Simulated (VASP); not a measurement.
Here is a VASP 6.6.1 calculation.

File INCAR:

```
SYSTEM = Eu3Mg
PREC = Accurate
ENCUT = 520
EDIFF = 1E-6
ISMEAR = -1
SIGMA = 0.05
LREAL = .False.
LASPH = .True.
NELM = 150
ALGO = Normal
ISIF = 2
LWAVE = .False.
LCHARG = .False.
ISPIN = 2
MAGMOM = 7 7 7 0
LORBIT = 11
LMAXMIX = 6
GGA = CA
NBANDS = 38
```

File KPOINTS:

```
regular mesh
0
Gamma
  5 5 5
  0 0 0
```

POSCAR

```
Eu3Mg
1.0
    5.5996464129      0.0000000000      0.0000000000
    0.0000000000      5.5996464129      0.0000000000
    0.0000000000      0.0000000000      5.5996464129
Eu Mg
3 1
Direct
    0.5000000000      0.5000000000      0.0000000000
    0.5000000000      0.0000000000      0.5000000000
    0.0000000000      0.5000000000      0.5000000000
    0.0000000000      0.0000000000      0.0000000000
```

Potentials or basis: VASP PAW PBE potentials, release 64 (Eu, Mg).

Launch:

```sh
$ cat potpaw_PBE.64/Eu/POTCAR potpaw_PBE.64/Mg/POTCAR > POTCAR
$ mpirun -np 1 vasp_std > vasp.out
```

**Question.** Predict the net moment.

**Answer.** 22.20 μB per cell.

**Question.** What does it give for the site moments?

**Answer.** Eu +6.73; Mg +0.01 μB.

 The state reached can hang on the start; a lower one may exist.

Cost: a run of the LDA single point behind this (4 atoms in its input) took 11 min of wall time on one MPI rank of Intel Xeon Platinum 8259CL (Skylake/Cascade Lake). The host was shared with other jobs, which can slow a run.

Checking the settings:

There is a warning in the output of the VASP run above:

```
Your highest band is occupied at some k-points! Unless you are
performing a calculation for an insulator or semiconductor, without
unoccupied bands, you have included TOO FEW BANDS!! Please increase
the parameter NBANDS in file INCAR to ensure that the highest band
is unoccupied at all k-points. It is always recommended to include
a few unoccupied bands to accelerate the convergence of
molecular-dynamics runs (even for insulators or semiconductors),
since the presence of unoccupied bands improves wavefunction
prediction and helps to suppress 'band-crossings'.
```

With 38 bands the highest one wasn't always empty. A run without an empty band can't tell whether further states should be occupied, and if they should, its results are off.

The run was repeated with this line in the INCAR, and nothing else changed:

```
NBANDS = 54
```

The warning no longer appears.

|  | first run | second run |
| --- | --- | --- |
| size of the cell's net moment (μB) | 22.20 | 22.25 |

With the change the net moment rises by 0.05 μB. As far as this setting goes, the second run's values are the better ones. The other settings and the input cell are as before, and weren't tested.

Both runs used VASP 6.6.1, the later one in a build with local bug fixes that don't change this comparison. The second took 232 s on one core of an Intel Xeon 6975P-C, on a shared host.
